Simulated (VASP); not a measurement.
# MgBeS3 (P-3m1) in VASP: a series of runs

The runs below take MgBeS3 through single point, relaxation of cell and atoms, with PBE.

Program: VASP 6.6.1. These are calculated values, not measurements. Logs are shortened: lines on timing, memory, paths and dates and some standing lists are left out, and cuts for length are marked.

## 1. The cell of the first run

Symmetry: P-3m1, No. 164, trigonal system. Conventional cell: a = 3.761 Å, b = 3.761 Å, c = 14.925 Å, α = 90.00°, β = 90.00°, γ = 120.00°. Within 3.3 Å of Mg (site symmetry 3m) lie 6 S at 2.53 to 2.57 Å. Be (site symmetry 3m) has 4 S at 1.93 to 2.28 Å within 2.6 Å. S (site symmetry 3m) has 1 S at 2.08 Å and 3 Mg at 2.53 Å within 2.8 Å. Within 2.6 Å of S (site symmetry 3m) lie 1 Be at 1.93 Å and 3 Mg at 2.57 Å. Within 2.9 Å of S (site symmetry 3m) lie 1 S at 2.21 Å and 3 Be at 2.28 Å.

## 2. Single point, PBE

Contents of INCAR:

```
PREC = Accurate
ENCUT = 600
EDIFF = 1E-6
ISMEAR = 0
SIGMA = 0.2
LREAL = F
LASPH = T
NELM = 120
ALGO = Normal
ISIF = 2
LWAVE = F
LCHARG = F
GGA = PE
NBANDS = 41
GGA_COMPAT = F
```

Contents of KPOINTS:

```
regular mesh
0
Gamma
  6 6 2
```

Contents of POSCAR:

```
MgBeS3
1.0
    3.7607716987      0.0000000000      0.0000000000
   -1.8803858493      3.2569238289      0.0000000000
    0.0000000000      0.0000000000     14.9252470806
Mg Be S
2 2 6
Direct
    0.3333333333      0.6666666667      0.8436985655
    0.6666666667      0.3333333333      0.1563014345
    0.3333333333      0.6666666667      0.3784382917
    0.6666666667      0.3333333333      0.6215617083
    0.0000000000      0.0000000000      0.0697707022
    0.0000000000      1.0000000000      0.9302292978
    0.3333333333      0.6666666667      0.2488377897
    0.6666666667      0.3333333333      0.7511622103
    0.0000000000      0.0000000000      0.4259219893
    0.0000000000      1.0000000000      0.5740780107
```

Potentials or basis: VASP PAW PBE potentials, release 64 (Mg_sv, Be, S).

Command:

```console
$ cat potpaw_PBE.64/Mg_sv/POTCAR potpaw_PBE.64/Be/POTCAR potpaw_PBE.64/S/POTCAR > POTCAR
$ mpirun -np 1 vasp_std > vasp.out
```

OUTCAR:

```text
PREC = Accurate
   ENCUT = 600
   EDIFF = 1E-6
   ISMEAR = 0
   LREAL = F
   LASPH = T
   NELM = 120
   ISIF = 2
   GGA = PE

 ion  position               nearest neighbor table
   1  0.333  0.667  0.844-   6 2.53   6 2.53   6 2.53
   2  0.667  0.333  0.156-   5 2.53   5 2.53   5 2.53
   3  0.333  0.667  0.378-   7 1.93   9 2.28   9 2.28   9 2.28
   4  0.667  0.333  0.622-   8 1.93  10 2.28  10 2.28  10 2.28
   5  0.000  0.000  0.070-   6 2.08   2 2.53   2 2.53   2 2.53
   6  0.000  0.000  0.930-   5 2.08   1 2.53   1 2.53   1 2.53
   7  0.333  0.667  0.249-   3 1.93
   8  0.667  0.333  0.751-   4 1.93
   9  0.000  0.000  0.426-  10 2.21   3 2.28   3 2.28   3 2.28
  10  0.000  0.000  0.574-   9 2.21   4 2.28   4 2.28   4 2.28

  LATTYP: Found a hexagonal cell.
 ALAT       =     3.7607716987
 C/A-ratio  =     3.9686660814

  Lattice vectors:

 A1 = (   3.7607716987,   0.0000000000,   0.0000000000)
 A2 = (  -1.8803858493,   3.2569238289,   0.0000000000)
 A3 = (   0.0000000000,   0.0000000000,  14.9252470806)

Analysis of symmetry for initial positions (statically):
=====================================================================
 Subroutine PRICEL returns:
 Original cell was already a primitive cell.

 Routine SETGRP: Setting up the symmetry group for a
 hexagonal supercell.

 Subroutine GETGRP returns: Found 12 space group operations
 (whereof 12 operations were pure point group operations)
 out of a pool of 24 trial point group operations.

The static configuration has the point symmetry D_3d.

Analysis of symmetry for dynamics (positions and initial velocities):
=====================================================================
 Subroutine PRICEL returns:
 Original cell was already a primitive cell.

 Routine SETGRP: Setting up the symmetry group for a
 hexagonal supercell.

 Subroutine GETGRP returns: Found 12 space group operations
 (whereof 12 operations were pure point group operations)
 out of a pool of 24 trial point group operations.

The dynamic configuration has the point symmetry D_3d.

 Subroutine INISYM returns: Found 12 space group operations
 (whereof 12 operations are pure point group operations),
 and found     1 'primitive' translations

----------------------------------------------------------------------------------------

                                     Primitive cell

  volume of cell :     182.8126

  direct lattice vectors                    reciprocal lattice vectors
     3.760771699  0.000000000  0.000000000     0.265902873  0.153519095  0.000000000
    -1.880385849  3.256923829  0.000000000     0.000000000  0.307038191  0.000000000
     0.000000000  0.000000000 14.925247081     0.000000000  0.000000000  0.067000566

  length of vectors
     3.760771699  3.760771699 14.925247081     0.307038191  0.307038191  0.067000566

  position of ions in fractional coordinates (direct lattice)
     0.333333333  0.666666667  0.843698565
     0.666666667  0.333333333  0.156301435
     0.333333333  0.666666667  0.378438292
     0.666666667  0.333333333  0.621561708
     0.000000000  0.000000000  0.069770702
     0.000000000  0.000000000  0.930229298
     0.333333333  0.666666667  0.248837790
     0.666666667  0.333333333  0.751162210
     0.000000000  0.000000000  0.425921989
     0.000000000  0.000000000  0.574078011

  ion indices of the primitive-cell ions
   primitive index   ion index
                 1           1
                 2           2
                 3           3
                 4           4
                 5           5
                 6           6
                 7           7
                 8           8
                 9           9
                10          10

----------------------------------------------------------------------------------------

 KPOINTS: regular mesh

Automatic generation of k-mesh.
 Grid dimensions read from file:
 generate k-points for:    6    6    2

 Generating k-lattice:

  Cartesian coordinates                     Fractional coordinates (reciprocal lattice)
     0.044317146  0.025586516  0.000000000     0.166666667  0.000000000  0.000000000
     0.000000000  0.051173032  0.000000000     0.000000000  0.166666667  0.000000000
     0.000000000  0.000000000  0.033500283     0.000000000  0.000000000  0.500000000

  Length of vectors
     0.051173032  0.051173032  0.033500283

  Shift w.r.t. Gamma in fractional coordinates (k-lattice)
     0.000000000  0.000000000  0.000000000

 Subroutine IBZKPT returns following result:
 ===========================================

 Found     14 irreducible k-points:

 Following reciprocal coordinates:
            Coordinates               Weight
  0.000000  0.000000  0.000000      1.000000
  0.166667  0.000000  0.000000      6.000000
  0.333333  0.000000  0.000000      6.000000
  0.500000  0.000000  0.000000      3.000000
  0.166667  0.166667  0.000000      6.000000
  0.333333  0.166667  0.000000     12.000000
  0.333333  0.333333  0.000000      2.000000
  0.000000  0.000000  0.500000      1.000000
  0.166667  0.000000  0.500000      6.000000
  0.333333  0.000000  0.500000      6.000000
  0.500000  0.000000  0.500000      3.000000
  0.166667  0.166667  0.500000      6.000000
  0.333333  0.166667  0.500000     12.000000
  0.333333  0.333333  0.500000      2.000000
   k-points           NKPTS =     14   k-points in BZ     NKDIM =     14   number of bands    NBANDS=     41
   number of dos      NEDOS =    301   number of ions     NIONS =     10
   total plane-waves  NPLWV = 108000
   dimension x,y,z NGX =    30 NGY =   30 NGZ =  120
   dimension x,y,z NGXF=    60 NGYF=   60 NGZF=  240
   ions per type =               2   2   6
   NGX,Y,Z   is equivalent  to a cutoff of  13.26, 13.26, 13.37 a.u.
   NGXF,Y,Z  is equivalent  to a cutoff of  26.52, 26.52, 26.73 a.u.
 SYSTEM =  unknown system
   PREC   = accura    normal or accurate (medium, high low for compatibility)
   ISTART =      0    job   : 0-new  1-cont  2-samecut
   ICHARG =      2    charge: 1-file 2-atom 10-const
   ISPIN  =      1    spin polarized calculation?
   LNONCOLLINEAR =      F non collinear calculations
   LSORBIT =      F    spin-orbit coupling
   LASPH  =      T    aspherical Exc in radial PAW
   ENCUT  =  600.0 eV  44.10 Ry    6.64 a.u.   7.51  7.51 29.81*2*pi/ulx,y,z
   NELM   =    120;   NELMIN=  2; NELMDL= -5     # of ELM steps
   EDIFF  = 0.1E-05   stopping-criterion for ELM
   LREAL  =      F    real-space projection
   EDIFFG = 0.1E-04   stopping-criterion for IOM
   NSW    =      0    number of steps for IOM
   IBRION =     -1    ionic relax: 0-MD 1-quasi-New 2-CG
   NFREE  =      0    steps in history (QN), initial steepest desc. (CG)
   ISIF   =      2    stress and relaxation
   ISYM   =      2    0-nonsym 1-usesym 2-fastsym
   POTIM  = 0.5000    time-step for ionic-motion
   TEBEG  =    0.0;   TEEND  =   0.0 temperature during run
   PSTRESS=    0.0 pullay stress
   NELECT =      60.0000    total number of electrons
   NUPDOWN=      -1.0000    fix difference up-down
   EMIN   =  10.00;   EMAX   =-10.00  energy-range for DOS
   EFERMI =   0.00;   METHOD = LEGACY
   ISMEAR =     0;   SIGMA  =   0.20  broadening in eV -4-tet -1-fermi 0-gaus
   EFERMI_NEDOS =   21; number of points for ismear=-14 and -15
   IALGO  =     38    algorithm
   IMIX   =      4    mixing-type and parameters
     AMIX     =   0.40;   BMIX     =  1.00
     AMIX_MAG =   1.60;   BMIX_MAG =  1.00
  volume/ion in A,a.u.               =      18.28       123.37
  Fermi-wavevector in a.u.,A,eV,Ry     =   1.129249  2.133972 17.350208  1.275204
  Thomas-Fermi vector in A             =   2.265942
   LORBIT       =      0    0 simple, 1 ext, 2 COOP (PROOUT), +10 PAW based schemes
   GGA     = PE    functional components
   LHFCALC =     F    Hartree Fock is set to
   AEXX    =    0.0000 exact exchange contribution
   IVDW    =     0    specifies the selected vdW correction
   LEPSILON=     F    determine dielectric tensor
   LRPA    =     F    only Hartree local field effects (RPA)
 non-spin polarized calculation
 Gauss-broadening in eV      SIGMA  =   0.20
  energy-cutoff  :      600.00
  volume of cell :      182.81
 maximum number of plane-waves:      6152
   NGX = 15   NGY = 15   NGZ = 59

 number of electron      60.0000061 magnetization

 Free energy of the ion-electron system (eV)
  ---------------------------------------------------
  ext. energy  EPLUGINS =         0.00000000
  ---------------------------------------------------
  free energy    TOTEN  =       -43.17546439 eV

  energy without entropy =      -43.15691154  energy(sigma->0) =      -43.16618797

 E-fermi :   4.4472     XC(G=0):  -9.3046

 val. band max:        4.3093125792   @ k =   0.0000   0.0000   0.0000
 cond. band min:       4.5784434849   @ k =   0.5000   0.0000   0.0000
 fundamental gap:      0.2691309056
 Fermi energy:         4.4472196138

 k-point     1 :       0.0000    0.0000    0.0000
  band No.  band energies     occupation
      1     -70.6559      2.00000
      2     -70.6558      2.00000
      3     -37.4266      2.00000
      4     -37.4266      2.00000
      5     -37.4265      2.00000
      6     -37.4265      2.00000
[... 33 lines left out ...]
     40       9.0791      0.00000
     41       9.4385      0.00000

 k-point     2 :       0.1667    0.0000    0.0000
  band No.  band energies     occupation
      1     -70.6558      2.00000
      2     -70.6558      2.00000
      3     -37.4277      2.00000
      4     -37.4276      2.00000
      5     -37.4268      2.00000
      6     -37.4268      2.00000
[... 517 lines left out ...]
     40      10.2218      0.00000
     41      10.5052      0.00000

 k-point    14 :       0.3333    0.3333    0.5000
  band No.  band energies     occupation
      1     -70.6556      2.00000
      2     -70.6556      2.00000
      3     -37.4295      2.00000
      4     -37.4295      2.00000
      5     -37.4294      2.00000
      6     -37.4294      2.00000
[... 33 lines left out ...]
     40      10.5483      0.00000
     41      10.5904      0.00000

------------------------ aborting loop because EDIFF is reached ----------------------------------------

  FORCE on cell =-STRESS in cart. coord.  units (eV):
  Direction    XX          YY          ZZ          XY          YZ          ZX
  --------------------------------------------------------------------------------------
  -------------------------------------------------------------------------------------
  Total       -0.0918472     -0.0918472     -0.0676643     -0.0000000      0.0000000     -0.0000000
  in kB       -0.8049527     -0.8049527     -0.5930127     -0.0000000      0.0000000     -0.0000000
  external PRESSURE =      -0.7343061 kB  Pullay stress =       0.0000000 kB

 VOLUME and BASIS-vectors are now :
 -----------------------------------------------------------------------------
  energy-cutoff  :      600.00
  volume of cell :      182.81
      direct lattice vectors                 reciprocal lattice vectors
     3.760771699  0.000000000  0.000000000     0.265902873  0.153519095  0.000000000
    -1.880385849  3.256923829  0.000000000     0.000000000  0.307038191  0.000000000
     0.000000000  0.000000000 14.925247081     0.000000000  0.000000000  0.067000566

 POSITION                                       TOTAL-FORCE (eV/Angst)
 -----------------------------------------------------------------------------------
     -0.00000      2.17128     12.59241        -0.000000     -0.000000     -0.084542
      1.88039      1.08564      2.33284         0.000000     -0.000000      0.084542
     -0.00000      2.17128      5.64829         0.000000     -0.000000      0.024790
      1.88039      1.08564      9.27696        -0.000000      0.000000     -0.024790
      0.00000      0.00000      1.04134         0.000000      0.000000     -0.178454
      0.00000      0.00000     13.88390         0.000000     -0.000000      0.178454
     -0.00000      2.17128      3.71397        -0.000000      0.000000     -0.051094
      1.88039      1.08564     11.21128         0.000000     -0.000000      0.051094
      0.00000      0.00000      6.35699        -0.000000     -0.000000     -0.001436
      0.00000      0.00000      8.56826         0.000000     -0.000000      0.001436
 -----------------------------------------------------------------------------------
    total drift:                                0.000000     -0.000000      0.000000

  FREE ENERGIE OF THE ION-ELECTRON SYSTEM (eV)
  ---------------------------------------------------
  free  energy   TOTEN  =       -43.1754643923 eV

  energy  without entropy=      -43.1569115382  energy(sigma->0) =      -43.16618797
```

Run time: 2.6 min. Hardware: 1 thread of Intel Xeon Platinum 8488C (Sapphire Rapids), shared host; peak memory 0.37 GiB.

What came out:

```
Free energy            : -43.1755 eV
Pressure               : -0.1 GPa
Largest force          : 0.178 eV/Å
Band gap on the k mesh : 0.27 eV (least direct gap 0.30 eV)
```

Forces on the atoms (eV/Å):
```
Mg   0.000  0.000 -0.085
Mg   0.000  0.000  0.085
Be   0.000  0.000  0.025
Be   0.000  0.000 -0.025
S    0.000  0.000 -0.178
S    0.000  0.000  0.178
S    0.000  0.000 -0.051
S    0.000  0.000  0.051
S    0.000  0.000 -0.001
S    0.000  0.000  0.001
```

Caveat: the cutoff is under 1.25 times the usual one of these potentials, so pressure, stress and relaxed cells hold a basis-set (Pulay) error.

## 3. Single point, PBE

This run uses another cell than the first one, of 18.20 Å³/atom.

Contents of INCAR:

```
SYSTEM = MgBeS3
ALGO = Normal ; EDIFF = 1E-6
ENCUT = 750 ; GGA = PE
GGA_COMPAT = .FALSE. ; ISIF = 2
ISMEAR = 0 ; LASPH = .TRUE.
LCHARG = .FALSE. ; LREAL = .FALSE.
LWAVE = .FALSE. ; NBANDS = 41
NELM = 120 ; PREC = Accurate
SIGMA = 0.2
```

Contents of KPOINTS:

```
k-points
0
G
  5 5 1
  0 0 0
```

Contents of POSCAR:

```
MgBeS3
1.0
    3.7380052751      0.0000000000      0.0000000000
   -1.8690026375      3.2372075277      0.0000000000
    0.0000000000      0.0000000000     15.0433794636
Mg Be S
2 2 6
Direct
    0.3333333333      0.6666666667      0.8405723119
    0.6666666667      0.3333333333      0.1594276881
    0.3333333333      0.6666666667      0.3785359389
    0.6666666667      0.3333333333      0.6214640611
    0.0000000000      0.0000000000      0.0687205294
    0.0000000000      0.0000000000      0.9312794706
    0.3333333333      0.6666666667      0.2483475818
    0.6666666667      0.3333333333      0.7516524182
    0.0000000000      0.0000000000      0.4243053258
    0.0000000000      0.0000000000      0.5756946742
```

Potentials or basis: VASP PAW PBE potentials, release 64 (Mg_sv, Be, S).

Command:

```console
$ cat potpaw_PBE.64/Mg_sv/POTCAR potpaw_PBE.64/Be/POTCAR potpaw_PBE.64/S/POTCAR > POTCAR
$ mpirun -np 1 vasp_std > vasp.out
```

It took 3.8 min on 1 thread of Intel Xeon Platinum 8488C (Sapphire Rapids), shared host; peak memory 0.45 GiB.

The run converged. Its results:

* Free energy: -43.1134 eV
* Pressure: -0.2 GPa
* Largest force: 0.110 eV/Å
* Band gap on the k mesh: 0.10 eV

Forces in eV/Å, atoms in the order of the input:
```
Mg   0.000  0.000  0.046
Mg   0.000  0.000 -0.046
Be   0.000  0.000 -0.024
Be   0.000  0.000  0.024
S    0.000  0.000 -0.110
S    0.000  0.000  0.110
S    0.000  0.000  0.049
S    0.000  0.000 -0.049
S    0.000  0.000  0.065
S    0.000  0.000 -0.065
```

Stress tensor (GPa, compression positive):
```
-0.03  0.00  0.00
 0.00 -0.03  0.00
 0.00  0.00 -0.54
```

Levels at points of the mesh, in eV from the valence-band top:
```tsv
k point	band 28	band 29	band 30	band 31	band 32	band 33
(0.00, 0.00, 0.00)	-1.02	0.00	0.00	0.10	0.71	2.25
```

Caveat: an odd mesh through Γ misses points on the zone boundary, where band edges can lie.

## 4. Single point, PBE

Contents of INCAR:

```
PREC = Accurate
ENCUT = 750
EDIFF = 1E-6
ISMEAR = 0
SIGMA = 0.2
LREAL = F
LASPH = T
NELM = 120
ALGO = Normal
ISIF = 2
LWAVE = F
LCHARG = F
GGA = PE
NBANDS = 41
GGA_COMPAT = F
```

Contents of KPOINTS:

```
regular mesh
0
Gamma
  6 6 2
```

Contents of POSCAR:

```
MgBeS3
1.0
    3.7607716987      0.0000000000      0.0000000000
   -1.8803858493      3.2569238289      0.0000000000
    0.0000000000      0.0000000000     14.9252470806
Mg Be S
2 2 6
Direct
    0.3333333333      0.6666666667      0.8436985655
    0.6666666667      0.3333333333      0.1563014345
    0.3333333333      0.6666666667      0.3784382917
    0.6666666667      0.3333333333      0.6215617083
    0.0000000000      0.0000000000      0.0697707022
    0.0000000000      1.0000000000      0.9302292978
    0.3333333333      0.6666666667      0.2488377897
    0.6666666667      0.3333333333      0.7511622103
    0.0000000000      0.0000000000      0.4259219893
    0.0000000000      1.0000000000      0.5740780107
```

Command:

```console
$ cat potpaw_PBE.64/Mg_sv/POTCAR potpaw_PBE.64/Be/POTCAR potpaw_PBE.64/S/POTCAR > POTCAR
$ mpirun -np 1 vasp_std > vasp.out
```

It took 4 min on 1 thread of Intel Xeon Platinum 8259CL at 2.50GHz (Skylake/Cascade Lake), shared host; peak memory 0.51 GiB.

The run converged. Its results:

```
Free energy            : -43.1469 eV
Pressure               : -0.2 GPa
Largest force          : 0.177 eV/Å
Band gap on the k mesh : 0.27 eV (least direct gap 0.30 eV)
```

Forces on the atoms (eV/Å):
```
Mg   0.000  0.000 -0.084
Mg   0.000  0.000  0.084
Be   0.000  0.000  0.025
Be   0.000  0.000 -0.025
S    0.000  0.000 -0.177
S    0.000  0.000  0.177
S    0.000  0.000 -0.054
S    0.000  0.000  0.054
S    0.000  0.000  0.000
S    0.000  0.000  0.000
```

Levels at points of the mesh, in eV from the valence-band top:
```tsv
k point	band 28	band 29	band 30	band 31	band 32	band 33
(0.00, 0.00, 0.00)	-0.97	0.00	0.00	0.30	0.41	2.27
(0.50, 0.00, 0.00)	-1.67	-1.47	-0.37	0.27	1.16	2.01
(0.00, 0.00, 0.50)	-0.87	-0.01	-0.01	0.41	0.51	2.22
(0.50, 0.00, 0.50)	-1.82	-1.29	-0.43	0.42	1.10	2.33
```

(Continued in part 2 of 2.)

A second look at the settings:

There is a fault in the input of one of the VASP runs behind these results (MgBeS3, PBE, 6×6×2 mesh, Mg_sv). ENCUT = 600 eV leaves little margin over the default cutoff (ENMAX) of the Mg_sv potential. An incomplete basis shows most in the stress, where it acts as a false pressure (Pulay stress), and so also in a relaxed cell. The usual choice for stresses is about 1.3 times the largest ENMAX.

The run was repeated with this line in the INCAR, and nothing else changed:

```
ENCUT = 650
```

|  | first run | second run |
| --- | --- | --- |
| pressure (GPa) | -0.07 | -0.14 |
| gap on the k mesh (eV) | 0.27 | 0.27 |
| largest force on an atom (eV/Å) | 0.178 | 0.177 |

Here the changes are small in absolute terms, which could only be known by checking.

Both runs used VASP 6.6.1, the later one in a build with local bug fixes that don't change this comparison. The second took 128 s on one core of an Intel Xeon 6975P-C, on a shared host.
